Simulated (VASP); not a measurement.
Runs of VASP 6.6.1 on Be2Al5. It takes space group P4/mmm (No. 123, tetragonal). The conventional cell has a = 6.411 Å, b = 6.411 Å, c = 2.688 Å, α = 90.00°, β = 90.00°, γ = 90.00°. Around Be (site symmetry mmm) lie 8 Al at 2.66 Å and 2 Be at 2.69 Å. Around Al (site symmetry m2m) lie 5 Al at 2.64 to 2.69 Å and 4 Be at 2.66 Å. Al (site symmetry 4/mmm) has 6 Al at 2.64 to 2.69 Å as nearest neighbours. The cell was built by a generator and needn't be a form met in nature.

```tsv
level	potentials or basis	pressure (GPa)	relaxed volume (Å³/atom)	largest force (eV/Å)
RPBE	VASP PAW PBE potentials, release 64 (Be, Al)	0.1	16.07	-
revPBE	VASP PAW PBE potentials, release 64 (Be, Al)	0.0	16.04	-
BLYP	VASP PAW PBE potentials, release 64 (Be, Al)	0.0	16.75	-
PBEsol	VASP PAW PBE potentials, release 64 (Be, Al)	0.0	(b)	0.01
vdW-DF-cx	VASP PAW PBE potentials, release 64 (Be, Al)	0.0	15.83	0.02
AM05	VASP PAW PBE potentials, release 64 (Be, Al)	0.0	15.46	-
LDA	VASP PAW LDA potentials, release 64 (Be, Al)	0.0	(a)	-
optB88-vdW	VASP PAW PBE potentials, release 64 (Be, Al)	0.0	16.07	0.02
```

Alike in all rows: task relaxation of cell and atoms; no spin polarisation; cell relaxed; k mesh 3 × 3 × 7; cutoff (eV) 600; smearing fermi-dirac 0.05 eV.

Task: Fill in the values left out.

Result: (a) 15.17; (b) 15.55.

Caveats: the PAW data sets were made with another functional, which shifts forces and pressure a little (some runs).

Runs at the PBE level aren't shown here.

Cost: 8 timed runs behind this (inputs of 7 atoms) needed 34 s to 5.1 min of wall time each (median 53 s), on one MPI rank of Intel Xeon 6975P-C (Granite Rapids). Among them: LDA cell relaxation, 34 s; RPBE cell relaxation, 39 s; PBEsol cell relaxation, 52 s; AM05 cell relaxation, 53 s; optB88-vdW cell relaxation, 2.2 min; vdW-DF-cx cell relaxation, 5.1 min. The times give a sense of scale, and aren't a controlled comparison. The hosts were shared with other jobs, which can slow a run.

A closer look at the VASP input:

There is a warning in the output of the VASP runs behind these results:

```
Your highest band is occupied at some k-points! Unless you are
performing a calculation for an insulator or semiconductor, without
unoccupied bands, you have included TOO FEW BANDS!! Please increase
the parameter NBANDS in file INCAR to ensure that the highest band
is unoccupied at all k-points. It is always recommended to include
a few unoccupied bands to accelerate the convergence of
molecular-dynamics runs (even for insulators or semiconductors),
since the presence of unoccupied bands improves wavefunction
prediction and helps to suppress 'band-crossings'.
```

With so few bands the highest one wasn't always empty. A run without an empty band can't tell whether further states should be occupied, and if they should, its results are off.

The runs in the next table were repeated with the change shown and all else as before. The warning no longer appears.

| run | change | quantity | first run | second run |
| --- | --- | --- | --- | --- |
| Be2Al5, vdW-DF-cx, 3×3×7 mesh | NBANDS default → 19 | relaxed volume per atom (Å³) | 15.83 | 15.83 |
| Be2Al5, BLYP, 3×3×7 mesh | NBANDS default → 19 | relaxed volume per atom (Å³) | 16.75 | 16.75 |
| Be2Al5, AM05, 3×3×7 mesh | NBANDS default → 19 | relaxed volume per atom (Å³) | 15.46 | 15.46 |
| Be2Al5, PBEsol, 3×3×7 mesh | NBANDS default → 19 | relaxed volume per atom (Å³) | 15.55 | 15.55 |
| Be2Al5, optB88-vdW, 3×3×7 mesh | NBANDS default → 19 | relaxed volume per atom (Å³) | 16.07 | 16.07 |
| Be2Al5, RPBE, 3×3×7 mesh | NBANDS default → 19 | relaxed volume per atom (Å³) | 16.07 | 16.07 |
| Be2Al5, LDA, 3×3×7 mesh | NBANDS default → 19 | relaxed volume per atom (Å³) | 15.17 | 15.17 |
| Be2Al5, revPBE, 3×3×7 mesh | NBANDS default → 19 | relaxed volume per atom (Å³) | 16.04 | 16.04 |

The values in the table hardly move, which could only be known by checking.

All runs used VASP 6.6.1, the later ones in a build with local bug fixes. The second runs took 46 s to 22 min each on one core of an Intel Xeon, on a shared host.

The runs were started with `mpirun -np 1 vasp_std > vasp.out`.
